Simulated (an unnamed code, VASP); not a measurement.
**NaRuS3: VASP beside the unnamed code**

File INCAR:

```
SYSTEM = NaRuS3
PREC = Accurate
ENCUT = 600
EDIFF = 1E-6
ISMEAR = 0
SIGMA = 0.1
LREAL = .False.
LASPH = .True.
NELM = 100
ALGO = Normal
ISIF = 3
LWAVE = .False.
LCHARG = .False.
GGA = PE
IBRION = 2
NSW = 90
EDIFFG = -0.04
```

The input KPOINTS:

```
regular mesh
0
Gamma
  4 4 4
  0 0 0
```

POSCAR

```
NaRuS3
1.0
    4.3615221689      0.0000000000      0.0000000000
    0.0000000000      4.3615221689      0.0000000000
    0.0000000000      0.0000000000      4.3813680870
Na Ru S
1 1 3
Direct
    0.0000000000      0.0000000000      0.0000000000
    0.5000000000      0.5000000000      0.5000000000
    0.5000000000      0.5000000000      0.0000000000
    0.5000000000      0.0000000000      0.5000000000
    0.0000000000      0.5000000000      0.5000000000
```

Input for the unnamed code:

```yaml
crystal:
  lattice:
    - [4.3615221689, 0.0, 0.0]
    - [0.0, 4.3615221689, 0.0]
    - [0.0, 0.0, 4.381368087]
  atoms:
    - { symbol: Na, position: [0.0, 0.0, 0.0] }
    - { symbol: Ru, position: [0.5, 0.5, 0.5] }
    - { symbol: S, position: [0.5, 0.5, 0.0] }
    - { symbol: S, position: [0.5, 0.0, 0.5] }
    - { symbol: S, position: [0.0, 0.5, 0.5] }
basis:
  ecutwfc: 420
kpoints:
  mp_grid: { grid: [4, 4, 4] }
hamiltonian:
  xc: pbe
scf:
  occupations: { method: gaussian, width: 0.1 }
  lower_state_search: "off"
output:
  forces: true
  stress: true
  eigenvalues: true
relax:
  adjacent_minimum: "off"
  f_tol: 0.04
  max_steps: 70
  cell: { stress_tol: 0.4 }
```

Alike in both runs: task relaxation of cell and atoms; functional PBE; k mesh 4 × 4 × 4; occupations gaussian, width 0.1 eV; no spin polarisation.

|  | VASP | unnamed code |
| --- | --- | --- |
| version | VASP 6.6.1 | unnamed code |
| potentials or method | VASP PAW PBE potentials, release 64 (Na_pv, Ru_pv, S), cutoff 600 eV | scalar-relativistic, plane waves, PAW |
| valence electrons in the cell | 39 | 43 |

VASP gave:

| Quantity | Value |
| --- | --- |
| gap on the k mesh at the Fermi level, each at its own relaxed structure (eV) | none |
| relaxed volume (Å³/atom) | 20.55 |
| relaxed length of the cell vector where the two differ most in proportion (Å) | 4.692 |

Problem. Which values does the unnamed code return?

Solution. gap on the k mesh at the Fermi level, each at its own relaxed structure (eV): none; relaxed volume (Å³/atom): 20.56; relaxed length of the cell vector where the two differ most in proportion (Å): 4.689.

A gap of «none» marks a metal or a gap that the smearing closes. VASP's potentials hold 39 valence electrons a cell and the unnamed code's 43, so a difference there can come from the potentials and not from the codes.

The k mesh is coarse, so the values compare programs but aren't converged. Noted on VASP's run: the volume moved by over 15 %; too few bands were computed for a metal, which may touch its energy and stress.

Run times:

- unnamed code: 14 s of wall time on 1 thread of an Arm Neoverse V1, started by `dft run input.yaml --threads 1 --pin off --max-ram 2560MiB --backend cpu --events-out ev --progress --plain --runs-dir out`.

Each time is that of a single run on a host shared with other jobs, which can slow it. The unnamed code's time covers its whole relaxation, of 5 steps. The unnamed code was a development build. These times show the scale of the cost.

A second look at the settings:

The output of the VASP run above holds a warning:

```
Your highest band is occupied at some k-points! Unless you are
performing a calculation for an insulator or semiconductor, without
unoccupied bands, you have included TOO FEW BANDS!! Please increase
the parameter NBANDS in file INCAR to ensure that the highest band
is unoccupied at all k-points. It is always recommended to include
a few unoccupied bands to accelerate the convergence of
molecular-dynamics runs (even for insulators or semiconductors),
since the presence of unoccupied bands improves wavefunction
prediction and helps to suppress 'band-crossings'.
```

With 23 bands the highest one wasn't always empty. A run without an empty band can't tell whether further states should be occupied, and if they should, its results are off.

The run was repeated with this line in the INCAR, all else as before:

```
NBANDS = 33
```

The warning no longer appears.

|  | first run | second run |
| --- | --- | --- |
| relaxed volume per atom (Å³) | 20.55 | 20.55 |
| relaxed length of the third cell vector (Å) | 4.692 | 4.692 |

Here the values hardly move, which could only be known by checking.

Both runs used VASP 6.6.1, the later one in a build with local bug fixes.
